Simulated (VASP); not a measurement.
# GaN (Fm-3m) in VASP: G0W0 quasiparticle levels with PBE

Aim: the G0W0 quasiparticle levels of GaN with PBE.

All numbers are computed with VASP 6.6.1; they aren't measurements. Logs are shortened: lines on timing, memory, paths and dates and some standing lists are left out, and cuts for length are marked.

## Step 1: The cell of the first run

The structure is cubic, space group Fm-3m (No. 225). The conventional cell has a = 4.217 Å, b = 4.217 Å, c = 4.217 Å, α = 90.00°, β = 90.00°, γ = 90.00°. Within 2.8 Å of Ga (site symmetry m-3m) lie 6 N at 2.11 Å. N (site symmetry m-3m) has 6 Ga at 2.11 Å within 2.8 Å.

## Step 2: G0W0 quasiparticle levels, PBE

POSCAR

```
GaN
1.0
    0.0000000000      2.1085153661      2.1085153661
    2.1085153661      0.0000000000      2.1085153661
    2.1085153661      2.1085153661      0.0000000000
Ga N
1 1
Direct
    0.5000000000      0.5000000000      0.5000000000
    0.0000000000      0.0000000000      0.0000000000
```

INCAR.step1

```
ALGO = Normal
EDIFF = 1E-8
ENCUT = 500
GGA = PE
ISMEAR = 0
LASPH = True
LCHARG = False
LREAL = False
LWAVE = True
NELM = 60
PREC = Accurate
SIGMA = 0.01
```

INCAR.step2

```
ALGO = Exact
EDIFF = 1E-8
ENCUT = 500
GGA = PE
ISMEAR = 0
ISTART = 1
LASPH = True
LCHARG = False
LOPTICS = True
LREAL = False
LWAVE = True
NBANDS = 64
NELM = 1
PREC = Accurate
SIGMA = 0.01
```

INCAR.step3

```
ALGO = EVGW0
EDIFF = 1E-8
ENCUT = 500
ENCUTGW = 120.0
GGA = PE
ISMEAR = 0
ISTART = 1
LASPH = True
LCHARG = False
LREAL = False
LWAVE = False
NBANDS = 64
NBANDSGW = 17
NELMGW = 1
NOMEGA = 96
OMEGAMAX = 30
PREC = Accurate
PRECFOCK = Fast
SIGMA = 0.01
```

KPOINTS

```
k-points
0
Gamma
  6 6 6
```

Potentials or basis: VASP PAW PBE potentials, release 64 (Ga_d_GW, N_GW).

The run is started by

```
$ cat potpaw_PBE.64/Ga_d_GW/POTCAR potpaw_PBE.64/N_GW/POTCAR > POTCAR
$ cp INCAR.step1 INCAR
$ mpirun -np 1 vasp_std > vasp.out
$ cp INCAR.step2 INCAR
$ mpirun -np 1 vasp_std > vasp.out
$ cp INCAR.step3 INCAR
$ mpirun -np 1 vasp_std > vasp.out
```

OUTCAR:

```text
EDIFF = 1E-8
   ENCUT = 500
   ENCUTGW = 120.0
   GGA = PE
   ISMEAR = 0
   ISTART = 1
   LASPH = True
   LREAL = False
   NELMGW = 1
   PREC = Accurate
   PRECFOCK = Fast

 ion  position               nearest neighbor table
   1  0.500  0.500  0.500-   2 2.11   2 2.11   2 2.11   2 2.11   2 2.11   2 2.11
   2  0.000  0.000  0.000-   1 2.11   1 2.11   1 2.11   1 2.11   1 2.11   1 2.11

  LATTYP: Found a face centered cubic cell.
 ALAT       =     4.2170307322

  Lattice vectors:

 A1 = (   0.0000000000,   2.1085153661,   2.1085153661)
 A2 = (   2.1085153661,   0.0000000000,   2.1085153661)
 A3 = (   2.1085153661,   2.1085153661,   0.0000000000)

Analysis of symmetry for initial positions (statically):
=====================================================================
 Subroutine PRICEL returns:
 Original cell was already a primitive cell.

 Routine SETGRP: Setting up the symmetry group for a
 face centered cubic supercell.

 Subroutine GETGRP returns: Found 48 space group operations
 (whereof 48 operations were pure point group operations)
 out of a pool of 48 trial point group operations.

The static configuration has the point symmetry O_h .

Analysis of symmetry for dynamics (positions and initial velocities):
=====================================================================
 Subroutine PRICEL returns:
 Original cell was already a primitive cell.

 Routine SETGRP: Setting up the symmetry group for a
 face centered cubic supercell.

 Subroutine GETGRP returns: Found 48 space group operations
 (whereof 48 operations were pure point group operations)
 out of a pool of 48 trial point group operations.

The dynamic configuration has the point symmetry O_h .

 Subroutine INISYM returns: Found 48 space group operations
 (whereof 48 operations are pure point group operations),
 and found     1 'primitive' translations

----------------------------------------------------------------------------------------

                                     Primitive cell

  volume of cell :      18.7482

  direct lattice vectors                    reciprocal lattice vectors
     0.000000000  2.108515366  2.108515366    -0.237133676  0.237133676  0.237133676
     2.108515366  0.000000000  2.108515366     0.237133676 -0.237133676  0.237133676
     2.108515366  2.108515366  0.000000000     0.237133676  0.237133676 -0.237133676

  length of vectors
     2.981891027  2.981891027  2.981891027     0.410727575  0.410727575  0.410727575

  position of ions in fractional coordinates (direct lattice)
     0.500000000  0.500000000  0.500000000
     0.000000000  0.000000000  0.000000000

  ion indices of the primitive-cell ions
   primitive index   ion index
                 1           1
                 2           2

----------------------------------------------------------------------------------------

 KPOINTS: k-points

Automatic generation of k-mesh.
 Grid dimensions read from file:
 generate k-points for:    6    6    6

 Generating k-lattice:

  Cartesian coordinates                     Fractional coordinates (reciprocal lattice)
    -0.039522279  0.039522279  0.039522279     0.166666667  0.000000000  0.000000000
     0.039522279 -0.039522279  0.039522279     0.000000000  0.166666667  0.000000000
     0.039522279  0.039522279 -0.039522279     0.000000000  0.000000000  0.166666667

  Length of vectors
     0.068454596  0.068454596  0.068454596

  Shift w.r.t. Gamma in fractional coordinates (k-lattice)
     0.000000000  0.000000000  0.000000000

 Subroutine IBZKPT returns following result:
 ===========================================

 Found     16 irreducible k-points:

 Following reciprocal coordinates:
            Coordinates               Weight
  0.000000  0.000000  0.000000      1.000000
  0.166667  0.000000  0.000000      8.000000
  0.333333  0.000000  0.000000      8.000000
  0.500000  0.000000  0.000000      4.000000
  0.166667  0.166667  0.000000      6.000000
  0.333333  0.166667  0.000000     24.000000
[... 8 lines left out ...]
 -0.333333  0.333333  0.166667     24.000000
 -0.333333  0.500000  0.166667     12.000000
   k-points           NKPTS =     16   k-points in BZ     NKDIM =    216   number of bands    NBANDS=     64
   number of dos      NEDOS =    301   number of ions     NIONS =      2
   total plane-waves  NPLWV =  13824
   dimension x,y,z NGX =    24 NGY =   24 NGZ =   24
   dimension x,y,z NGXF=    48 NGYF=   48 NGZF=   48
   ions per type =               1   1
   NGX,Y,Z   is equivalent  to a cutoff of  13.38, 13.38, 13.38 a.u.
   NGXF,Y,Z  is equivalent  to a cutoff of  26.76, 26.76, 26.76 a.u.
 SYSTEM =  unknown system
   PREC   = accura    normal or accurate (medium, high low for compatibility)
   ISTART =      1    job   : 0-new  1-cont  2-samecut
   ICHARG =      0    charge: 1-file 2-atom 10-const
   ISPIN  =      1    spin polarized calculation?
   LNONCOLLINEAR =      F non collinear calculations
   LSORBIT =      F    spin-orbit coupling
   LASPH  =      T    aspherical Exc in radial PAW
   ENCUT  =  500.0 eV  36.75 Ry    6.06 a.u.   5.44  5.44  5.44*2*pi/ulx,y,z
   NELM   =     60;   NELMIN=  2; NELMDL=  0     # of ELM steps
   EDIFF  = 0.1E-07   stopping-criterion for ELM
   LREAL  =      F    real-space projection
   EDIFFG = 0.1E-06   stopping-criterion for IOM
   NSW    =      0    number of steps for IOM
   IBRION =     -1    ionic relax: 0-MD 1-quasi-New 2-CG
   NFREE  =      0    steps in history (QN), initial steepest desc. (CG)
   ISIF   =      0    stress and relaxation
   ISYM   =      3    0-nonsym 1-usesym 2-fastsym
   POTIM  = 0.5000    time-step for ionic-motion
   TEBEG  =    0.0;   TEEND  =   0.0 temperature during run
   PSTRESS=    0.0 pullay stress
   NELECT =      18.0000    total number of electrons
   NUPDOWN=      -1.0000    fix difference up-down
   EMIN   =  10.00;   EMAX   =-10.00  energy-range for DOS
   EFERMI =   0.00;   METHOD = LEGACY
   ISMEAR =     0;   SIGMA  =   0.01  broadening in eV -4-tet -1-fermi 0-gaus
   EFERMI_NEDOS =   21; number of points for ismear=-14 and -15
   IALGO  =     38    algorithm
   IMIX   =      4    mixing-type and parameters
     AMIX     =   0.40;   BMIX     =  1.00
     AMIX_MAG =   1.60;   BMIX_MAG =  1.00
  volume/ion in A,a.u.               =       9.37        63.26
  Fermi-wavevector in a.u.,A,eV,Ry     =   1.615024  3.051952 35.488097  2.608302
  Thomas-Fermi vector in A             =   2.709838
   LORBIT       =      0    0 simple, 1 ext, 2 COOP (PROOUT), +10 PAW based schemes
   GGA     = PE    functional components
   LHFCALC =     T    Hartree Fock is set to
   PRECFOCK=fast      Normal, Fast or Accurate (Low or Medium for compatibility)
   ENCUT4O =  -1.0   cutoff for four orbital integrals eV
   NKREDX  =     1    reduce k-point grid by
   NKREDY  =     1    reduce k-point grid by
   NKREDZ  =     1    reduce k-point grid by
   AEXX    =    1.0000 exact exchange contribution
   HFSCREEN=    0.0000 screening length (either q_TF or 0.3 A-1)
   HFSCREENC=   0.0000 screening length for correlation (either q_TF or 0.3 A-1)
   ENCUTFOCK=  -1.0 apply spherical cutoff to Coloumb kernel
   IVDW    =     0    specifies the selected vdW correction
   LEPSILON=     F    determine dielectric tensor
   LRPA    =     F    only Hartree local field effects (RPA)
   LRPAFORCE           =     F    calculate RPA forces
   ENCUTGW             = 120.0    cutoff for response function in eV
   ENCUTGWSOFT         =  96.0    soft cutoff for Coulomb kernel in GW response function in eV
   ENCUTLF             =  -1.0    cutoff for local field effects
   NELMGW              =     1    number of iterations in solving QP/BSE equation
   NELMHF              =     1    number of iterations in the inner HF iteration
   NKREDLFX            =     1    NKREDLFY  =   1   NKREDLFZ  =   1
 non-spin polarized calculation
 Gauss-broadening in eV      SIGMA  =   0.01
  energy-cutoff  :      500.00
  volume of cell :       18.75
 maximum number of plane-waves:       531
 NGX is ok and might be reduce to    24
  NGX = 14; NGY = 14; NGZ = 14
   NGX = 11   NGY = 11   NGZ = 11
 maximum number of plane-waves:        64
 NGX is ok and might be reduce to    14

 QP shifts <psi_nk| G(iteration)W_0 |psi_nk>: iteration 1
 for sc-GW calculations column KS-energies equals QP-energies in previous step
 and V_xc(KS)=  KS-energies - (<T + V_ion + V_H > + <T+V_H+V_ion>^1  + <V_x>^1)

 k-point   1 :       0.0000    0.0000    0.0000
  band No.  KS-energies  QP-energies   sigma(KS)   V_xc(KS)     V^pw_x(r,r')   Z            occupation Imag(sigma)

      1      -9.5991     -10.3846     -15.6933     -14.5440     -24.4163       0.6835       2.0000       1.3465
      2      -6.3010      -9.3283     -25.7800     -21.6472     -34.9896       0.7325       2.0000       0.1654
      3      -6.3010      -9.3283     -25.7800     -21.6472     -34.9896       0.7325       2.0000       0.1654
      4      -6.3010      -9.3283     -25.7800     -21.6472     -34.9896       0.7325       2.0000       0.1654
      5      -6.2045      -9.3031     -26.0721     -21.8492     -35.4640       0.7338       2.0000       0.2075
      6      -6.2045      -9.3031     -26.0721     -21.8492     -35.4640       0.7338       2.0000       0.2075
[... 9 lines left out ...]
     16      23.6770      24.4310     -11.7603     -12.7475      -4.5181       0.7637       0.0000      -0.5558
     17      23.8723      24.0725      -9.0264      -9.2806      -2.5749       0.7878       0.0000      -0.3107

 k-point   2 :       0.1667    0.0000    0.0000
  band No.  KS-energies  QP-energies   sigma(KS)   V_xc(KS)     V^pw_x(r,r')   Z            occupation Imag(sigma)

      1      -9.0633      -9.8323     -15.8326     -14.7058     -24.4490       0.6825       2.0000       1.2829
      2      -6.3202      -9.3346     -25.6999     -21.5850     -34.8998       0.7325       2.0000       0.1711
      3      -6.2980      -9.3382     -25.8250     -21.6752     -35.1041       0.7326       2.0000       0.1870
      4      -6.2980      -9.3382     -25.8250     -21.6752     -35.1041       0.7326       2.0000       0.1870
      5      -6.2136      -9.2863     -25.9884     -21.8008     -35.3178       0.7338       2.0000       0.1934
      6      -6.2136      -9.2863     -25.9884     -21.8008     -35.3178       0.7338       2.0000       0.1934
[... 9 lines left out ...]
     16      24.2832      24.8330     -11.6819     -12.3750      -5.6396       0.7933       0.0000      -0.3708
     17      29.4140      29.8403     -10.4176     -10.9503      -3.5842       0.8004       0.0000      -0.7161

 k-point   3 :       0.3333    0.0000    0.0000
  band No.  KS-energies  QP-energies   sigma(KS)   V_xc(KS)     V^pw_x(r,r')   Z            occupation Imag(sigma)
[... 253 lines left out ...]
      1      -7.5730      -9.5806     -22.0060     -19.1482     -31.2048       0.7025       2.0000       0.5899
      2      -6.3695      -9.3555     -25.5270     -21.4476     -34.7658       0.7320       2.0000       0.2075
      3      -6.2792      -9.3066     -25.7781     -21.6456     -35.1000       0.7326       2.0000       0.2124
      4      -6.2714      -9.2737     -25.6571     -21.5609     -34.8438       0.7330       2.0000       0.1786
      5      -6.0506      -9.1210     -26.1148     -21.9396     -35.3718       0.7354       2.0000       0.1657
      6      -4.1452      -5.8477     -21.7395     -19.4267     -30.1198       0.7361       2.0000       0.5716
[... 9 lines left out ...]
     16      33.6579      34.3858     -10.9360     -11.8329      -3.7150       0.8116       0.0000      -1.1339
     17      35.3067      36.2907     -11.6784     -12.8640      -4.6307       0.8300       0.0000      -1.2134

 k-point  16 :      -0.3333    0.5000    0.1667
  band No.  KS-energies  QP-energies   sigma(KS)   V_xc(KS)     V^pw_x(r,r')   Z            occupation Imag(sigma)

      1      -7.8105      -9.8132     -22.0021     -19.1321     -31.2659       0.6978       2.0000       0.5875
      2      -6.3983      -9.3892     -25.5200     -21.4323     -34.6899       0.7317       2.0000       0.1759
      3      -6.2217      -9.2834     -25.9604     -21.7824     -35.3657       0.7328       2.0000       0.2251
      4      -6.1689      -9.1954     -25.8452     -21.7169     -35.0583       0.7331       2.0000       0.1741
      5      -6.0147      -9.0888     -26.1602     -21.9818     -35.4201       0.7357       2.0000       0.1641
      6      -3.4235      -5.1033     -22.2122     -19.9359     -30.5424       0.7380       2.0000       0.5296
[... 9 lines left out ...]
     16      35.0623      36.1914     -13.1198     -14.4644      -5.9437       0.8398       0.0000      -1.4725
     17      36.9951      38.1335     -13.0813     -14.4664      -5.0693       0.8219       0.0000      -1.8175
```

Run time: 2.9 min. Hardware: 1 thread of Intel Xeon 6975P-C (Granite Rapids), shared host; peak memory 0.33 GiB.

Results:

| Quantity | Value |
| --- | --- |
| Quasiparticle gap | 1.49 eV |
| Least direct quasiparticle gap | 3.84 eV |
| Band gap of the starting levels on the mesh | 0.62 eV |
| Least direct gap of the starting levels on the mesh | 2.83 eV |

Caveat: the k points lie up to 0.43 Å⁻¹ apart; screening cutoff and mesh are small and nothing is extrapolated, so the quasiparticle values aren't converged.

Checking the settings:

The output of the VASP run above holds a warning:

```
Automatic setting of frequency mesh for GW failed. Frequency mesh
properly not suitable for determining QP energies. Consider
increasing number of kpoints.
```

The frequency grid, with NOMEGA = 96 and OMEGAMAX = 30, is too coarse for a Kohn–Sham gap of 0.62 eV. The warning speaks of k-points, but it appears when OMEGAMAX/NOMEGA is more than about half the Kohn–Sham gap, and a denser frequency grid ends it on the same k mesh.

So the calculation was run again with this line in the INCAR, and nothing else changed:

```
NOMEGA = 192
```

The warning no longer appears. A third run, with NOMEGA = 288, tests whether that is enough.

|  | first run | second run | third run |
| --- | --- | --- | --- |
| quasiparticle gap (eV) | 1.49 | 1.48 | 1.48 |
| least direct quasiparticle gap (eV) | 3.84 | 3.83 | 3.82 |

Here the coarse grid did little harm: the three values of the gap lie within 0.01 eV, and those of the direct gap within 0.02 eV. That could only be known by checking. The k mesh, the bands and the response cutoff are unchanged, so this says nothing about their convergence.

All runs used VASP 6.6.1, the later ones in a build with local bug fixes that don't change this comparison. The second took 247 s on one core of an Intel Xeon 6975P-C, on a shared host.
